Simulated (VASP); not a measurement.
Write the native input for VASP 6.6.1 that does the following.

```
Task                            : G0W0 quasiparticle levels
Functional                      : LDA
Potentials or basis             : VASP PAW LDA potentials, release 64 (Sc_sv_GW, Al_GW, N_GW)
Cutoff                          : 500 eV
k mesh                          : 4 × 4 × 4
Occupations                     : gaussian, width 0.01 eV
Spin                            : no spin polarisation
Dipole correction               : no
GW scheme                       : G0W0
GW iterations                   : 1
Cutoff of the response function : 60
Frequency points                : 48
Empty bands                     : 30
Further INCAR settings          : ALGO = EVGW0; EDIFF = 1e-08; NBANDS = 42
```

Crystal: ScAlN2.

```
CELL_PARAMETERS angstrom
1.51847 0.87669 4.91539
-1.51847 0.87669 4.91539
0.00000 -1.75337 4.91539
ATOMIC_POSITIONS crystal
Sc 0.00000 0.00000 0.00000
Al 0.50000 0.50000 0.50000
N 0.24331 0.24331 0.24331
N 0.75669 0.75669 0.75669
```

These files were run (other wordings do the same):

POSCAR

```
ScAlN2
1.0
    1.5184655389      0.8766864876      4.9153867985
   -1.5184655389      0.8766864876      4.9153867985
    0.0000000000     -1.7533729753      4.9153867985
Sc Al N
1 1 2
Direct
    1.0000000000      0.0000000000      0.0000000000
    0.5000000000      0.5000000000      0.5000000000
    0.2433103314      0.2433103314      0.2433103314
    0.7566896686      0.7566896686      0.7566896686
```

INCAR.step1

```
ALGO = Normal ; EDIFF = 1E-8
ENCUT = 500 ; GGA = CA
ISMEAR = 0 ; LASPH = T
LCHARG = F ; LREAL = F
LWAVE = T ; NELM = 100
PREC = Accurate ; SIGMA = 0.01
```

INCAR.step2

```
ALGO = Exact ; EDIFF = 1E-8
ENCUT = 500 ; GGA = CA
ISMEAR = 0 ; ISTART = 1
LASPH = T ; LCHARG = F
LOPTICS = T ; LREAL = F
LWAVE = T ; NBANDS = 42
NELM = 1 ; PREC = Accurate
SIGMA = 0.01
```

INCAR.step3

```
ALGO = EVGW0 ; EDIFF = 1E-8
ENCUT = 500 ; ENCUTGW = 60
GGA = CA ; ISMEAR = 0
ISTART = 1 ; LASPH = T
LCHARG = F ; LREAL = F
LWAVE = F ; NBANDS = 42
NBANDSGW = 20 ; NELMGW = 1
NOMEGA = 48 ; PREC = Accurate
PRECFOCK = Fast ; SIGMA = 0.01
```

KPOINTS

```
k-points
0
Gamma
  4 4 4
```

Potentials or basis: VASP PAW LDA potentials, release 64 (Sc_sv_GW, Al_GW, N_GW).

Run with:

```bash
$ cat potpaw_LDA.64/Sc_sv_GW/POTCAR potpaw_LDA.64/Al_GW/POTCAR potpaw_LDA.64/N_GW/POTCAR > POTCAR
$ cp INCAR.step1 INCAR
$ mpirun -np 1 vasp_std > vasp.out
$ cp INCAR.step2 INCAR
$ mpirun -np 1 vasp_std > vasp.out
$ cp INCAR.step3 INCAR
$ mpirun -np 1 vasp_std > vasp.out
```

It gave:

```json
{
  "Band gap on the k mesh, mean-field level": "0.62 eV, indirect (least direct gap 2.46 eV)",
  "Quasiparticle gap": "1.86 eV",
  "Least direct quasiparticle gap": "4.00 eV"
}
```

Caveat: the k points lie up to 0.61 Å⁻¹ apart; screening cutoff and mesh are small and nothing is extrapolated, so the quasiparticle values aren't converged.

Wall time 9.8 min on 1 thread of Intel Xeon 6975P-C, on a shared host, peak memory 0.49 GiB.

Checking the settings:

The output of the VASP run above holds a warning:

```
Automatic setting of frequency mesh for GW failed. Frequency mesh
properly not suitable for determining QP energies. Consider
increasing number of kpoints.
```

The frequency grid, with NOMEGA = 48 and OMEGAMAX left to VASP, is too coarse for a Kohn–Sham gap of 0.62 eV. The warning speaks of k-points, but it appears when OMEGAMAX/NOMEGA is more than about half the Kohn–Sham gap, and a denser frequency grid ends it on the same k mesh.

The run was repeated with these lines in the INCAR, and nothing else changed:

```
NOMEGA = 112
OMEGAMAX = 30
```

The warning no longer appears. A third run, with NOMEGA = 208, tests whether that is enough.

|  | first run | second run | third run |
| --- | --- | --- | --- |
| quasiparticle gap (eV) | 1.86 | 1.76 | 1.75 |
| least direct quasiparticle gap (eV) | 4.00 | 3.90 | 3.89 |

The coarse grid made the gap 0.10 eV wider than the second run's. Refining further moves it by only 0.01 eV, so about 1.75 eV is the value to keep from these settings. The k mesh, the bands and the response cutoff are unchanged, so this says nothing about their convergence.

All runs used VASP 6.6.1, the later ones in a build with local bug fixes that don't change this comparison. The second took 7.9 min on one core of an Intel Xeon Platinum 8375C, on a shared host.
